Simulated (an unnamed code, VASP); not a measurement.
# Cross-check of TiSeS between VASP and the unnamed code, part 3 of 3

Wanted: the spread between two codes on one cell, functional and k mesh. The cell is taken from a series of runs on this material, whose earlier steps may have relaxed, scaled, displaced or heated it; both programs get it as it stands.

VASP 6.6.1 and the unnamed code.

So far: The starting structure; the unnamed code: zone-centre phonons, PBEsol, pair 1; VASP: zone-centre phonons, PBEsol, pair 1; Side by side.

**5. VASP: zone-centre phonons, PBEsol, pair 2**

Level of this step: PBEsol, no spin polarisation; plane waves and PAW (Ti_sv, S, Se) (VASP).

Second derivatives magnify differences that forces hide, and they need a tight electronic threshold.

Input file INCAR:

```
SYSTEM = TiSeS
PREC = Accurate
ENCUT = 500
EDIFF = 1E-08
NELM = 120
ISMEAR = 1
SIGMA = 0.2
LREAL = .FALSE.
ALGO = Normal
GGA = PS
NBANDS = 18
LASPH = .TRUE.
LORBIT = 11
LWAVE = .FALSE.
LCHARG = .FALSE.
ISIF = 2
LDIPOL = .TRUE.
IDIPOL = 3
DIPOL = 0.5 0.5 0.332
LVHAR = .TRUE.
IBRION = 8
GGA_COMPAT = .FALSE.
NELMDL = -8
KPAR = 2
```

Input file POSCAR:

```
TiSeS
1.0
    3.3758459275      0.0000000000      0.0000000000
   -1.6879229638      2.9235683325      0.0000000000
    0.0000000000      0.0000000000     30.0000000000
Ti S Se
1 1 1
Direct
    0.0000000000      0.0000000000      0.3352773850
    0.3333333333      0.6666666667      0.3806791635
    0.6666666667      0.3333333333      0.2807101182
```

Input file KPOINTS:

```
Automatic mesh
0
Gamma
15 15 1
0 0 0
```

Potentials, in the order of the species: Ti_sv, S and Se (PBE family, release 64).

Command:

```
> mpirun -np 2 vasp_std
```

Numbers of over 12 decimals in the logs are rounded to 6 here.

What it wrote:

```text
[banner, memory and clock lines left out]
running    2 mpi-ranks, on    1 nodes
[...]
[... a notice as in an earlier step ...]

 LDA part: xc-table for (Slater+PW92), standard interpolation
 POSCAR, INCAR and KPOINTS ok, starting setup
[...]
entering main loop
       N       E                     dE             d eps       ncg     rms          rms(c)
DAV:   1     0.170458648454E+03    0.17046E+03   -0.10447E+04  1196   0.976E+02
DAV:   2     0.248912042540E+01   -0.16797E+03   -0.16338E+03  1284   0.240E+02
DAV:   3    -0.223132416419E+02   -0.24802E+02   -0.24589E+02  1710   0.850E+01
DAV:   4    -0.233395499560E+02   -0.10263E+01   -0.10242E+01  1302   0.172E+01
[...]
DAV:  32    -0.202433029282E+02   -0.17390E-07    0.31512E-10   666   0.813E-05    0.366E-05
DAV:  33    -0.202433029441E+02   -0.15844E-07    0.25901E-10   704   0.657E-05    0.131E-05
DAV:  34    -0.202433029466E+02   -0.24938E-08    0.41439E-10   608   0.363E-05
   1 F= -.20243303E+02 E0= -.20243732E+02  d E =0.128611E-02
[...]
RMM:  12    -0.735467457440E-01    0.17184E-07    0.11378E-07 11036   0.315E-04    0.205E-05
RMM:  13    -0.735467617175E-01   -0.15973E-07   -0.19930E-08 10869   0.178E-04    0.666E-06
RMM:  14    -0.735467659308E-01   -0.42133E-08   -0.10426E-08 11080   0.100E-04    0.590E-06
 first order change of Fermi-energy   0.39296E-03
 force on displaced ion       3 direction 1 :  -2.855  -0.000  -0.002
 Linear response progress:
  Degree of freedom:   6/  6
       N       E                     dE             d eps       ncg     rms          rms(c)
RMM:   1    -0.157048095550E+00   -0.15705E+00   -0.15234E-01  2025   0.269E+00
RMM:   2    -0.123576898093E+00    0.33471E-01   -0.20074E-02  1946   0.661E-01    0.240E-01
RMM:   3    -0.120409342760E+00    0.31676E-02   -0.14183E-02  1943   0.472E-01    0.198E-01
RMM:   4    -0.118537526771E+00    0.18718E-02   -0.19306E-03  1823   0.307E-01    0.107E-01
[...]
RMM:  20    -0.119061476279E+00    0.36247E-06   -0.12370E-07  2301   0.721E-05    0.147E-05
RMM:  21    -0.119061408278E+00    0.68002E-07   -0.16215E-07  2430   0.454E-05    0.548E-06
RMM:  22    -0.119061405594E+00    0.26840E-08   -0.79834E-08  2458   0.276E-05    0.276E-06
 first order change of Fermi-energy  -0.63419E+00
 force on displaced ion       3 direction 3 :   0.000  -0.000  -4.348
 Linear response finished
```

Parts of OUTCAR (step 5):

```text
  Total        0.5492406      0.5492406      0.0503682     -0.0000000      0.0000000     -0.0000000
  in kB        2.9720497      2.9720497      0.2725525     -0.0000000      0.0000000     -0.0000000
  external PRESSURE =       2.0722173 kB  Pullay stress =       0.0000000 kB

 POSITION                                       TOTAL-FORCE (eV/Angst)
 -----------------------------------------------------------------------------------
      0.00000      0.00000     10.05832         0.000000     -0.000000      0.007883
     -0.00000      1.94905     11.42037         0.000000      0.000000      0.019081
      1.68792      0.97452      8.42130        -0.000000      0.000000     -0.026964
 -----------------------------------------------------------------------------------
    total drift:                                0.000000      0.000000     -0.000421

[... 2 further parts left out ...]
```

**6. The unnamed code: zone-centre phonons, PBEsol, pair 2**

The same cell, functional, mesh and smearing now go to the unnamed code, which takes its cutoff from its data sets.

The cell is taken from a series of runs on this material, whose earlier steps may have relaxed, scaled, displaced or heated it; both programs get it as it stands.

Input file input.yaml:

```yaml
crystal:
  lattice:
    - [3.3758459275, 0.0, 0.0]
    - [-1.6879229638, 2.9235683325, 0.0]
    - [0.0, 0.0, 30.0]
  atoms:
    - { symbol: Ti, position: [0.0, 0.0, 0.335277385] }
    - { symbol: S, position: [0.3333333333, 0.6666666667, 0.3806791635] }
    - { symbol: Se, position: [0.6666666667, 0.3333333333, 0.2807101182] }
  periodic: [true, true, false]
kpoints:
  mp_grid: { grid: [15, 15, 1] }
hamiltonian:
  xc: pbesol
  pseudopotentials: { kind: paw, paw: { folder: soft_1 }, xc_functional: pbe }
scf:
  occupations: { method: methfessel_paxton, width: 0.2 }
output:
  eigenvalues: true
phonons:
  method: dfpt
```

Command:

```
> dft run input.yaml --threads 8 --pin off --max-ram 16384MiB --backend cpu --events-out ev --progress --plain --runs-dir out
```

What it wrote:

```text
[...]
Crystal: 3 atoms, lattice volume = 296.085 Å³
Basis set: ecut = 420 eV, 5825 PW (Γ), exchange–correlation on 48×48×432 points (8 copies of the dense FFT grid, shifted against one another)
Bands: 21, of which v1, the nominal top of the filled ones, is band 17 counted from 1 (16 counted from 0)
Symmetry: 6 space group operations
k-points: 64 of 225 (irreducible under 2 space group operations, time reversal used)
[...]
k-point 2: bands = [... 13 lower, -7.9545, -6.7909, -6.4284, -5.7266, -4.7928, -4.0667, -3.9782, -2.3346]
  k-point 63: bands = [... 13 lower, -8.5215, -8.4627, -7.8264, -7.2392, -4.5248, -3.9675, -3.5196, -2.6134]
[...]
ASR residual: 1.726e-5 → 0.000e0 eV/Å²; symmetrization residual: 9.784e-6 eV/Å²
  ASR residual per site (eV/Å²): 8.55e-6 1.73e-5 8.27e-6
  Γ frequencies (cm⁻¹): 0.00 0.00 0.00 128.00 128.00 233.87 233.87 248.44 379.87
[...]
[key lines of the parts left out:]
SCF converged after 13 iterations
Free energy (F): -8786.699038 eV
Fermi energy:    -5.415389 eV
```

Elapsed: 36 s, on 8 threads of Intel Xeon Platinum 8581C at 2.10GHz (Emerald Rapids), shared host; peak memory 1.9 GiB.

**7. Differences**

What differs besides the data sets and the points named for the pairs above, as far as they apply: the data sets hold 34 valence electrons in the unnamed code (on its PAW soft_1 files) and 24 in VASP. Total energies have different zeros and are not compared.

Compared:

```
                              quantity  unnamed   VASP  difference
frequency 1 of the sorted lists (cm⁻¹)     0.0  -171.0      +171.0
```

That frequency is where the two lists differ most. Here are all the zone-centre modes by rising frequency (cm⁻¹; imaginary ones negative). Three are rigid translations and should lie at zero:

```
program                                                         modes
 unnamed      0.0, 0.0, 0.0, 128.0, 128.0, 233.9, 233.9, 248.4, 379.9
   VASP  -171.0, -0.3, -0.3, 128.7, 128.7, 234.1, 234.1, 256.3, 477.3
```

Not compared: the zone-centre modes one by one (VASP has an acoustic mode far from zero). Where the cell holds vacuum, a pressure given here is an average over it and none of the material.

**8. What came out**

* difference in frequency 1 of the sorted lists (zone-centre phonons, PBEsol, pair 1): 172 cm⁻¹
* difference in frequency 1 of the sorted lists (zone-centre phonons, PBEsol, pair 2): 171 cm⁻¹

In words: The difference in frequency 1 of the sorted lists is 172 cm⁻¹ (zone-centre phonons, PBEsol, pair 1). The data sets hold unlike numbers of valence electrons (34 in the unnamed code and 24 in VASP), so part of the differences may come from the potentials. What causes the difference of the zone-centre phonons, PBEsol, pair 1 pair stays open here. What causes the difference of the zone-centre phonons, PBEsol, pair 2 pair stays open here. Such differences can come from data sets, numerical settings and the points named under the comparisons, not from the functional's error against experiment.

**Rerun: the dipole correction in a response run**

Step 3, named below, is in an earlier part.

The input of VASP's phonon run in step 3 combines linear response (IBRION = 8) with the dipole correction (LDIPOL). VASP doesn't warn of that, but in this version the combination can spoil the modes that move atoms along the normal. The modes show it: a free slab can be moved in any direction at no cost, so three of them must be zero, yet only two lie within 10 cm⁻¹ of zero.

The rerun leaves the dipole correction out. Changes to INCAR:

```diff
-LDIPOL = .TRUE.
-IDIPOL = 3
-DIPOL = 0.5 0.5 0.332
-LVHAR = .TRUE.
-KPAR = 2
+KPAR = 16
```

KPAR shares the k points among the ranks. The runs side by side:

| run | LDIPOL |
| --- | --- |
| first run | on |
| rerun | off |
| finite displacements | on |

The modes in cm⁻¹, with imaginary ones negative and each column sorted, so that a row need not be the same vibration throughout:

| no. | first run | rerun | finite displacements |
| --- | --- | --- | --- |
| 1 | -171.7 | -0.2 | -0.2 |
| 2 | -0.2 | -0.1 | -0.1 |
| 3 | -0.1 | 0.0 | 0.0 |
| 4 | 131.6 | 131.0 | 131.0 |
| 5 | 143.2 | 143.1 | 132.4 |
| 6 | 235.2 | 235.3 | 235.2 |
| 7 | 249.7 | 249.7 | 239.7 |
| 8 | 258.3 | 250.0 | 249.9 |
| 9 | 481.2 | 384.8 | 385.1 |

Finite displacements (IBRION = 6) are an independent check, and do work with the dipole correction. Row by row, the rerun and that check differ most at no. 5 (143.1 against 132.4 cm⁻¹) and no. 7 (249.7 against 239.7 cm⁻¹). Where the two methods differ, the frequency stays in doubt. The first run was on 2 MPI ranks of Intel Xeon Platinum 8488C (Sapphire Rapids), shared host. The new runs used another build of VASP 6.6.1, on 16 MPI ranks of AMD EPYC (Zen 4) in a virtual machine, shared host.

Other runs of this study shared this setting, and were rerun too (modes are numbered from the lowest):

| run | quantity | first | rerun |
| --- | --- | --- | --- |
| PBEsol phonon run, first cell vector 3.376 Å (step 5) | mode 1 (cm⁻¹) | -171.0 | -0.3 |
|  | mode 9 (cm⁻¹) | 477.3 | 380.4 |

Row by row, the first run and the rerun differ most at no. 1 (-171.7 against -0.2 cm⁻¹), no. 8 (258.3 against 250.0 cm⁻¹) and no. 9 (481.2 against 384.8 cm⁻¹). The new values replace the first ones. The other numbers above are still those of the first settings.

[Lines on the potential files, build, host, timing and source positions are cut from VASP's logs without a mark.]

[Logs are printed without paths, hosts, clocks, repeated set-up lines and the standing remarks that a program may print on its own settings, such as how far it seeks lower states.]

[Hosts, paths, dates, database ids (printed as entryN), source tags and the programs' standing remarks are cut or masked in the printed files.]

[VASP runs that did not converge can be left out without a line of their own.]
